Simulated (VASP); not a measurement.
# GeB4P (P4/mmm) in VASP: a series of runs

GeB4P is run at these levels: PBE; tasks: single point, relaxation of cell and atoms.

Everything below comes from runs of VASP 6.6.1. Logs are shortened: lines on timing, memory, paths and dates and some standing lists are left out, and cuts for length are marked.

## Step 1: The cell of the first run

Symmetry: P4/mmm, No. 123, tetragonal system. Conventional cell: a = 2.949 Å, b = 2.949 Å, c = 6.549 Å, α = 90.00°, β = 90.00°, γ = 90.00°. Within 3.1 Å of Ge (site symmetry 4/mmm) lie 8 B at 2.33 Å and 4 Ge at 2.95 Å. Within 2.8 Å of B (site symmetry 2mm) lie 4 B at 2.09 Å and 2 P at 2.09 Å and 2 Ge at 2.33 Å. Within 2.8 Å of P (site symmetry 4/mmm) lie 8 B at 2.09 Å.

The cell was generated, and may not be a known phase.

## Step 2: Single point, PBE

INCAR reads:

```
PREC = Accurate
ENCUT = 520
EDIFF = 1E-6
ISMEAR = 0
SIGMA = 0.1
LREAL = F
LASPH = T
NELM = 100
ALGO = Normal
ISIF = 2
LWAVE = F
LCHARG = T
GGA = PE
LELF = T
LVHAR = T
NBANDS = 24
```

KPOINTS reads:

```
regular mesh
0
Gamma
  4 4 4
```

POSCAR reads:

```
GeB4P
1.0
    2.9489572973      0.0000000000      0.0000000000
    0.0000000000      2.9489572973      0.0000000000
    0.0000000000      0.0000000000      6.5493224205
Ge B P
1 4 1
Direct
    0.0000000000      0.0000000000      0.0000000000
    0.5000000000      0.0000000000      0.7253296297
    0.0000000000      0.5000000000      0.2746703703
    0.5000000000      0.0000000000      0.2746703703
    0.0000000000      0.5000000000      0.7253296297
    0.5000000000      0.5000000000      0.5000000000
```

Potentials or basis: VASP PAW PBE potentials, release 64 (Ge_d, B, P).

Launch:

```console
$ cat potpaw_PBE.64/Ge_d/POTCAR potpaw_PBE.64/B/POTCAR potpaw_PBE.64/P/POTCAR > POTCAR
$ mpirun -np 1 vasp_std > vasp.out
```

OUTCAR:

```text
PREC = Accurate
   ENCUT = 520
   EDIFF = 1E-6
   ISMEAR = 0
   LREAL = F
   LASPH = T
   NELM = 100
   ISIF = 2
   GGA = PE

 ion  position               nearest neighbor table
   1  0.000  0.000  0.000-   2 2.33   3 2.33   4 2.33   5 2.33   3 2.33   5 2.33   2 2.33   4 2.33

   2  0.500  0.000  0.725-   5 2.09   5 2.09   5 2.09   5 2.09   6 2.09   6 2.09   1 2.33   1 2.33

   3  0.000  0.500  0.275-   4 2.09   4 2.09   4 2.09   4 2.09   6 2.09   6 2.09   1 2.33   1 2.33

   4  0.500  0.000  0.275-   3 2.09   3 2.09   3 2.09   3 2.09   6 2.09   6 2.09   1 2.33   1 2.33

   5  0.000  0.500  0.725-   2 2.09   2 2.09   2 2.09   2 2.09   6 2.09   6 2.09   1 2.33   1 2.33

   6  0.500  0.500  0.500-   2 2.09   3 2.09   4 2.09   5 2.09   2 2.09   4 2.09   3 2.09   5 2.09

  LATTYP: Found a simple tetragonal cell.
 ALAT       =     2.9489572973
 C/A-ratio  =     2.2208942891

  Lattice vectors:

 A1 = (   2.9489572973,   0.0000000000,   0.0000000000)
 A2 = (   0.0000000000,   2.9489572973,   0.0000000000)
 A3 = (   0.0000000000,   0.0000000000,   6.5493224205)

Analysis of symmetry for initial positions (statically):
=====================================================================
 Subroutine PRICEL returns:
 Original cell was already a primitive cell.

 Routine SETGRP: Setting up the symmetry group for a
 simple tetragonal supercell.

 Subroutine GETGRP returns: Found 16 space group operations
 (whereof 16 operations were pure point group operations)
 out of a pool of 16 trial point group operations.

The static configuration has the point symmetry D_4h.

Analysis of symmetry for dynamics (positions and initial velocities):
=====================================================================
 Subroutine PRICEL returns:
 Original cell was already a primitive cell.

 Routine SETGRP: Setting up the symmetry group for a
 simple tetragonal supercell.

 Subroutine GETGRP returns: Found 16 space group operations
 (whereof 16 operations were pure point group operations)
 out of a pool of 16 trial point group operations.

The dynamic configuration has the point symmetry D_4h.

 Subroutine INISYM returns: Found 16 space group operations
 (whereof 16 operations are pure point group operations),
 and found     1 'primitive' translations

----------------------------------------------------------------------------------------

                                     Primitive cell

  volume of cell :      56.9552

  direct lattice vectors                    reciprocal lattice vectors
     2.948957297  0.000000000  0.000000000     0.339102910  0.000000000  0.000000000
     0.000000000  2.948957297  0.000000000     0.000000000  0.339102910  0.000000000
     0.000000000  0.000000000  6.549322421     0.000000000  0.000000000  0.152687551

  length of vectors
     2.948957297  2.948957297  6.549322421     0.339102910  0.339102910  0.152687551

  position of ions in fractional coordinates (direct lattice)
     0.000000000  0.000000000  0.000000000
     0.500000000  0.000000000  0.725329630
     0.000000000  0.500000000  0.274670370
     0.500000000  0.000000000  0.274670370
     0.000000000  0.500000000  0.725329630
     0.500000000  0.500000000  0.500000000

  ion indices of the primitive-cell ions
   primitive index   ion index
                 1           1
                 2           2
                 3           3
                 4           4
                 5           5
                 6           6

----------------------------------------------------------------------------------------

 KPOINTS: regular mesh

Automatic generation of k-mesh.
 Grid dimensions read from file:
 generate k-points for:    4    4    4

 Generating k-lattice:

  Cartesian coordinates                     Fractional coordinates (reciprocal lattice)
     0.084775727  0.000000000  0.000000000     0.250000000  0.000000000  0.000000000
     0.000000000  0.084775727  0.000000000     0.000000000  0.250000000  0.000000000
     0.000000000  0.000000000  0.038171888     0.000000000  0.000000000  0.250000000

[... 45 lines left out ...]
   NGX = 11   NGY = 11   NGZ = 25

 number of electron      31.0000021 magnetization

 Free energy of the ion-electron system (eV)
  ---------------------------------------------------
  ext. energy  EPLUGINS =         0.00000000
  ---------------------------------------------------
  free energy    TOTEN  =       -30.70276336 eV

  energy without entropy =      -30.69324253  energy(sigma->0) =      -30.69800295

 E-fermi :   8.6026     XC(G=0): -12.0230

 val. band max:        8.5335625538   @ k =   0.5000   0.2500   0.0000
 cond. band min:       8.6080588990   @ k =   0.5000   0.2500   0.0000
 fundamental gap:      0.0744963452
 Fermi energy:         8.6026408400

 k-point     1 :       0.0000    0.0000    0.0000
  band No.  band energies     occupation
      1     -16.4684      2.00000
      2     -16.3888      2.00000
      3     -16.3518      2.00000
      4     -16.3518      2.00000
      5     -16.3345      2.00000
      6      -8.2648      2.00000
[... 16 lines left out ...]
     23      17.1238      0.00000
     24      17.1238      0.00000

 k-point     2 :       0.2500    0.0000    0.0000
  band No.  band energies     occupation
      1     -16.4356      2.00000
      2     -16.3785      2.00000
      3     -16.3676      2.00000
      4     -16.3501      2.00000
      5     -16.3496      2.00000
      6      -7.3945      2.00000
[... 16 lines left out ...]
     23      15.5519      0.00000
     24      17.1333      0.00000

 k-point     3 :       0.5000    0.0000    0.0000
  band No.  band energies     occupation
      1     -16.4176      2.00000
      2     -16.4048      2.00000
      3     -16.3657      2.00000
      4     -16.3475      2.00000
      5     -16.3316      2.00000
      6      -5.6403      2.00000
[... 16 lines left out ...]
     23      15.3572      0.00000
     24      15.8377      0.00000
[... 352 lines left out ...]
 k-point    17 :       0.5000    0.2500    0.5000
  band No.  band energies     occupation
      1     -16.4010      2.00000
      2     -16.3871      2.00000
      3     -16.3724      2.00000
      4     -16.3664      2.00000
      5     -16.3260      2.00000
      6      -4.7311      2.00000
[... 16 lines left out ...]
     23      16.3359      0.00000
     24      17.0794      0.00000

 k-point    18 :       0.5000    0.5000    0.5000
  band No.  band energies     occupation
      1     -16.4082      2.00000
      2     -16.3971      2.00000
      3     -16.3971      2.00000
      4     -16.3349      2.00000
      5     -16.3006      2.00000
      6      -3.1534      2.00000
[... 16 lines left out ...]
     23      16.6807      0.00000
     24      19.4389      0.00000

------------------------ aborting loop because EDIFF is reached ----------------------------------------

  FORCE on cell =-STRESS in cart. coord.  units (eV):
  Direction    XX          YY          ZZ          XY          YZ          ZX
  --------------------------------------------------------------------------------------
  -------------------------------------------------------------------------------------
  Total       -0.0877769     -0.0877769     -0.0187849      0.0000000      0.0000000     -0.0000000
  in kB       -2.4692059     -2.4692059     -0.5284283      0.0000000      0.0000000     -0.0000000
  external PRESSURE =      -1.8222800 kB  Pullay stress =       0.0000000 kB

 VOLUME and BASIS-vectors are now :
 -----------------------------------------------------------------------------
  energy-cutoff  :      520.00
  volume of cell :       56.96
      direct lattice vectors                 reciprocal lattice vectors
     2.948957297  0.000000000  0.000000000     0.339102910  0.000000000  0.000000000
     0.000000000  2.948957297  0.000000000     0.000000000  0.339102910  0.000000000
     0.000000000  0.000000000  6.549322421     0.000000000  0.000000000  0.152687551

 POSITION                                       TOTAL-FORCE (eV/Angst)
 -----------------------------------------------------------------------------------
      0.00000      0.00000      0.00000        -0.000000      0.000000      0.000000
      1.47448      0.00000      4.75042        -0.000000     -0.000000     -0.007362
      0.00000      1.47448      1.79890         0.000000     -0.000000      0.007362
      1.47448      0.00000      1.79890         0.000000     -0.000000      0.007362
      0.00000      1.47448      4.75042         0.000000      0.000000     -0.007362
      1.47448      1.47448      3.27466        -0.000000      0.000000      0.000000
 -----------------------------------------------------------------------------------
    total drift:                                0.000000      0.000000      0.000000

  FREE ENERGIE OF THE ION-ELECTRON SYSTEM (eV)
  ---------------------------------------------------
  free  energy   TOTEN  =       -30.7027633587 eV

  energy  without entropy=      -30.6932425328  energy(sigma->0) =      -30.69800295
```

Wall time 15 s (1 thread of Intel Xeon Platinum 8559C (Emerald Rapids), shared host); peak memory 0.18 GiB.

Results:

```
Free energy            : -30.7028 eV
Pressure               : -0.2 GPa
Largest force          : 0.007 eV/Å
Band gap on the k mesh : zero (an odd number of electrons rules out a gap without spin polarisation)
```

Forces in eV/Å, atoms in the order of the input:
```
Ge   0.000  0.000  0.000
B    0.000  0.000 -0.007
B    0.000  0.000  0.007
B    0.000  0.000  0.007
B    0.000  0.000 -0.007
P    0.000  0.000  0.000
```

Stress tensor (GPa, compression positive):
```
-0.25  0.00  0.00
 0.00 -0.25  0.00
 0.00  0.00 -0.05
```

Caveat: the k points lie up to 0.53 Å⁻¹ apart, too coarse for converged energies and pressures of a metal; an odd number of electrons without spin polarisation forces a metal; a magnetic or distorted state may lie lower.

## Step 3: Single point, PBE

This run uses another cell than the first one, of 14.63 Å³/atom.

INCAR reads:

```
SYSTEM = GeB4P
  PREC = Accurate
  ENCUT = 520
  EDIFF = 1E-7
  ISMEAR = 0
  SIGMA = 0.1
  LREAL = .False.
  LASPH = .True.
  NELM = 100
  ALGO = Normal
  ISIF = 2
  LWAVE = .False.
  LCHARG = .True.
  GGA = PE
  LELF = .True.
  LVHAR = .True.
  NBANDS = 24
```

KPOINTS reads:

```
regular mesh
0
Gamma
  4 4 4
  0 0 0
```

POSCAR reads:

```
GeB4P
1.0
    3.9632448000      0.0000000000      0.0000000000
    0.0000000000      3.9632448000      0.0000000000
    0.0000000000      0.0000000000      5.5887034000
Ge B P
1 4 1
Direct
    0.0000000000      0.0000000000      0.0000000000
    0.5000000000      0.0000000000      0.7490356600
    0.0000000000      0.5000000000      0.2509643400
    0.5000000000      0.0000000000      0.2509643400
    0.0000000000      0.5000000000      0.7490356600
    0.5000000000      0.5000000000      0.5000000000
```

Potentials or basis: VASP PAW PBE potentials, release 64 (Ge_d, B, P).

Launch:

```console
$ cat potpaw_PBE.64/Ge_d/POTCAR potpaw_PBE.64/B/POTCAR potpaw_PBE.64/P/POTCAR > POTCAR
$ mpirun -np 1 vasp_std > vasp.out
```

Run time: 30 s. Hardware: 1 thread of Intel Xeon Platinum 8559C (Emerald Rapids), shared host; peak memory 0.2 GiB.

Results (log left out):

| Property | Result |
| --- | --- |
| Free energy | -26.1405 eV |
| Pressure | -19.5 GPa |
| Largest force | 0.271 eV/Å |
| Band gap on the k mesh | zero (an odd number of electrons rules out a gap without spin polarisation) |

Forces on the atoms (eV/Å):
```
Ge   0.000  0.000  0.000
B    0.000  0.000 -0.271
B    0.000  0.000  0.271
B    0.000  0.000  0.271
B    0.000  0.000 -0.271
P    0.000  0.000  0.000
```

Stress tensor (GPa, compression positive):
```
-20.34   0.00   0.00
  0.00 -20.34   0.00
  0.00   0.00 -17.71
```

Levels at points of the mesh, in eV from the Fermi level:
| k point | band 13 | band 14 | band 15 | band 16 | band 17 | band 18 |
| --- | --- | --- | --- | --- | --- | --- |
| (0.00, 0.00, 0.00) | -0.94 | -0.94 | -0.93 | -0.88 | -0.79 | -0.68 |
| (0.50, 0.00, 0.00) | -2.28 | -1.65 | -0.95 | 0.29 | 0.71 | 1.03 |
| (0.50, 0.50, 0.00) | -4.45 | -4.45 | -4.13 | -0.58 | 0.08 | 3.78 |
| (0.00, 0.00, 0.50) | -3.47 | -3.15 | -3.15 | 0.52 | 1.60 | 2.07 |
| (0.50, 0.00, 0.50) | -2.41 | -2.14 | -1.95 | -0.06 | -0.04 | 0.11 |
| (0.50, 0.50, 0.50) | -4.92 | -0.05 | -0.05 | 0.15 | 0.15 | 1.63 |

Caveat: the k points lie up to 0.40 Å⁻¹ apart, too coarse for converged energies and pressures of a metal; an odd number of electrons without spin polarisation forces a metal; a magnetic or distorted state may lie lower.

## Step 4: Single point, PBE

This run uses another cell than the first one, of 9.93 Å³/atom.

INCAR reads:

```
  PREC = Accurate
  ENCUT = 520
  EDIFF = 1E-6
  ISMEAR = 0
  SIGMA = 0.1
  LREAL = False
  LASPH = True
  NELM = 60
  ALGO = Normal
  ISIF = 2
  LWAVE = False
  LCHARG = True
  GGA = PE
  LELF = True
  LVHAR = True
  NBANDS = 24
```

KPOINTS reads:

```
Automatic mesh
0
Gamma
  6 6 4
```

POSCAR reads:

```
GeB4P
1.0
    2.7657620716      0.0000000000      0.0000000000
    0.0000000000      2.7657620716      0.0000000000
    0.0000000000      0.0000000000      7.7918311950
Ge B P
1 4 1
Direct
    0.0000000000      0.0000000000      0.0000000000
    0.5000000000      0.0000000000      0.7058450068
    0.0000000000      0.5000000000      0.2941549932
    0.5000000000      0.0000000000      0.2941549932
    0.0000000000      0.5000000000      0.7058450068
    0.5000000000      0.5000000000      0.5000000000
```

Launch:

```console
$ cat potpaw_PBE.64/Ge_d/POTCAR potpaw_PBE.64/B/POTCAR potpaw_PBE.64/P/POTCAR > POTCAR
$ mpirun -np 1 vasp_std > vasp.out
```

It took 24 s on 1 thread of Intel Xeon Platinum 8559C (Emerald Rapids), shared host; peak memory 0.19 GiB.

It converged, with:

- Free energy: -30.7724 eV
- Pressure: -0.1 GPa
- Largest force: 0.011 eV/Å
- Band gap on the k mesh: zero (an odd number of electrons rules out a gap without spin polarisation)

Forces on the atoms (eV/Å):
```
Ge   0.000  0.000  0.000
B    0.000  0.000 -0.011
B    0.000  0.000  0.011
B    0.000  0.000  0.011
B    0.000  0.000 -0.011
P    0.000  0.000  0.000
```

Stress tensor (GPa, compression positive):
```
-0.10  0.00  0.00
 0.00 -0.10  0.00
 0.00  0.00 -0.01
```

Levels at points of the mesh, in eV from the Fermi level:
| k point | band 13 | band 14 | band 15 | band 16 | band 17 | band 18 |
| --- | --- | --- | --- | --- | --- | --- |
| (0.00, 0.00, 0.00) | -1.23 | -1.23 | 1.17 | 3.80 | 4.05 | 4.39 |
| (0.50, 0.00, 0.00) | -2.32 | -2.27 | -2.17 | 0.40 | 2.67 | 3.12 |
| (0.50, 0.50, 0.00) | -4.41 | -3.60 | -3.60 | -3.27 | -1.94 | 0.84 |
| (0.00, 0.00, 0.50) | -1.29 | -1.29 | -0.41 | 1.17 | 4.80 | 4.80 |
| (0.50, 0.00, 0.50) | -5.44 | 0.40 | 0.88 | 1.28 | 2.66 | 2.82 |
| (0.50, 0.50, 0.50) | -4.89 | -2.76 | -2.16 | -2.16 | -1.77 | -1.32 |

Caveat: the k points lie up to 0.38 Å⁻¹ apart, too coarse for converged energies and pressures of a metal; an odd number of electrons without spin polarisation forces a metal; a magnetic or distorted state may lie lower.

## Step 5: Relaxation of cell and atoms, PBE

This run uses another cell than the first one, of 14.63 Å³/atom.

INCAR reads:

```
SYSTEM = GeB4P
PREC = Accurate ; ENCUT = 600
EDIFF = 1E-7 ; ISMEAR = 0
SIGMA = 0.1 ; LREAL = .False.
LASPH = .True. ; NELM = 80
ALGO = Normal ; ISIF = 3
LWAVE = .False. ; LCHARG = .False.
GGA = PE ; IBRION = 2
NSW = 90 ; EDIFFG = -0.04
```

KPOINTS reads:

```
regular mesh
0
Gamma
  4 4 4
  0 0 0
```

POSCAR reads:

```
GeB4P
1.0
    3.9632448000      0.0000000000      0.0000000000
    0.0000000000      3.9632448000      0.0000000000
    0.0000000000      0.0000000000      5.5887034000
Ge B P
1 4 1
Direct
    0.0000000000      0.0000000000      0.0000000000
    0.5000000000      0.0000000000      0.7490356600
    0.0000000000      0.5000000000      0.2509643400
    0.5000000000      0.0000000000      0.2509643400
    0.0000000000      0.5000000000      0.7490356600
    0.5000000000      0.5000000000      0.5000000000
```

Launch:

```console
$ cat potpaw_PBE.64/Ge_d/POTCAR potpaw_PBE.64/B/POTCAR potpaw_PBE.64/P/POTCAR > POTCAR
$ mpirun -np 1 vasp_std > vasp.out
```

Run time: 17 min. Hardware: 1 thread of Intel Xeon Platinum 8559C (Emerald Rapids), shared host; peak memory 0.27 GiB.

It converged, with:

```
Free energy                           : -32.4743 eV
Relaxed volume                        : 10.19 Å³/atom
Relaxed cell                          : a = 4.288 Å, b = 4.288 Å, c = 3.323 Å, α = 90.00°, β = 90.00°, γ = 90.00°
Space group after relaxing (to 0.1 Å) : P4/mmm (No. 123)
Pressure after relaxing               : -0.1 GPa
Largest force after relaxing          : 0.024 eV/Å
```

Forces on the atoms (eV/Å):
```
Ge   0.000  0.000  0.000
B    0.000  0.000 -0.024
B    0.000  0.000  0.024
B    0.000  0.000  0.024
B    0.000  0.000 -0.024
P    0.000  0.000  0.000
```

Stress tensor (GPa, compression positive):
```
-0.03  0.00  0.00
 0.00 -0.03  0.00
 0.00  0.00 -0.11
```

Final structure:
```
Ge B P
1.0
     4.28835    0.00000    0.00000
     0.00000    4.28835    0.00000
     0.00000    0.00000    3.32341
Ge B P
1 4 1
Cartesian
  0.0000 0.0000 0.0000
  2.1442 0.0000 2.4867
  0.0000 2.1442 0.8367
  2.1442 0.0000 0.8367
  0.0000 2.1442 2.4867
  2.1442 2.1442 1.6617
```

Levels at points of the mesh, in eV from the Fermi level:
```csv
k point,band 11,band 12,band 13,band 14,band 15,band 16,band 17,band 18,band 19
"(0.00, 0.00, 0.00)",-4.61,-4.10,-3.26,-3.26,-2.42,-0.95,3.17,3.87,3.87
"(0.50, 0.00, 0.00)",-5.80,-4.85,-4.68,-1.45,-0.19,0.44,0.83,4.90,5.75
"(0.50, 0.50, 0.00)",-5.16,-1.13,-0.97,-0.40,0.59,2.00,2.46,2.59,2.59
"(0.00, 0.00, 0.50)",-5.34,-4.78,-4.41,-4.41,-3.57,0.72,0.87,0.93,1.26
"(0.50, 0.00, 0.50)",-4.82,-4.34,-3.57,-3.36,-2.70,-1.09,-1.02,2.50,3.26
"(0.50, 0.50, 0.50)",-9.31,-6.27,-5.84,1.25,2.24,2.92,3.17,3.17,3.18
```

Caveat: the k points lie up to 0.47 Å⁻¹ apart in the final cell; the volume moved by over 15 % at a fixed basis, so the end points are rough; the highest band isn't always empty, so the run may have too few bands.

## Step 6: The runs side by side

| task | cell | k mesh | cutoff (eV) | gap on the mesh (eV) | pressure (GPa) | largest force (eV/Å) |
| --- | --- | --- | --- | --- | --- | --- |
| single point | a = 2.949, b = 2.949, c = 6.549 Å, 6 atoms, atomic positions A | 4 × 4 × 4 | 520 | none | -0.2 | 0.01 |
| single point | a = 3.963, b = 3.963, c = 5.589 Å, 6 atoms, atomic positions B | 4 × 4 × 4 | 520 | none | -19.5 | 0.27 |
| single point | a = 2.766, b = 2.766, c = 7.792 Å, 6 atoms, atomic positions C | 6 × 6 × 4 | 520 | none | -0.1 | 0.01 |
| relaxation of cell and atoms | relaxed from a = 3.963, b = 3.963, c = 5.589 Å, 6 atoms, atomic positions B | 4 × 4 × 4 | 600 | - | -0.1 | 0.02 |

Alike in all rows: level PBE; potentials or basis VASP PAW PBE potentials, release 64 (Ge_d, B, P); no spin polarisation; smearing gaussian 0.1 eV.

Caveats: all runs use coarse meshes; an odd number of electrons without spin polarisation forces a metal (at least some runs); a magnetic or distorted state may lie lower (at least some runs); the volume moved by over 15 % at a fixed basis, so the end points are rough (at least some runs); the highest band isn't always empty, so the run may have too few bands (at least some runs).

Total energies depend on the potentials used, so only differences within one code and one set of settings carry meaning.

The gap in the log of VASP goes by the Fermi energy; the results here count the filled bands.

A closer look at the VASP input:

The output of one of the VASP runs behind these results (GeB4P, PBE, 4×4×4 mesh) holds a warning:

```
Your highest band is occupied at some k-points! Unless you are
performing a calculation for an insulator or semiconductor, without
unoccupied bands, you have included TOO FEW BANDS!! Please increase
the parameter NBANDS in file INCAR to ensure that the highest band
is unoccupied at all k-points. It is always recommended to include
a few unoccupied bands to accelerate the convergence of
molecular-dynamics runs (even for insulators or semiconductors),
since the presence of unoccupied bands improves wavefunction
prediction and helps to suppress 'band-crossings'.
```

With 19 bands the highest one wasn't always empty. A run without an empty band can't tell whether further states should be occupied, and if they should, its results are off.

The run was repeated with this line in the INCAR, and nothing else changed:

```
NBANDS = 27
```

The warning no longer appears.

|  | first run | second run |
| --- | --- | --- |
| energy per atom, σ → 0 (eV) | -5.4119 | -5.4119 |
| relaxed volume per atom (Å³) | 10.19 | 10.18 |
| relaxed length of the first cell vector (Å) | 4.288 | 4.287 |
| relaxed length of the third cell vector (Å) | 3.323 | 3.323 |

Here the values hardly move, which could only be known by checking.

Both runs used VASP 6.6.1, the later one in a build with local bug fixes. The second took 24 min on one core of an Intel Xeon 6975P-C, on a shared host.
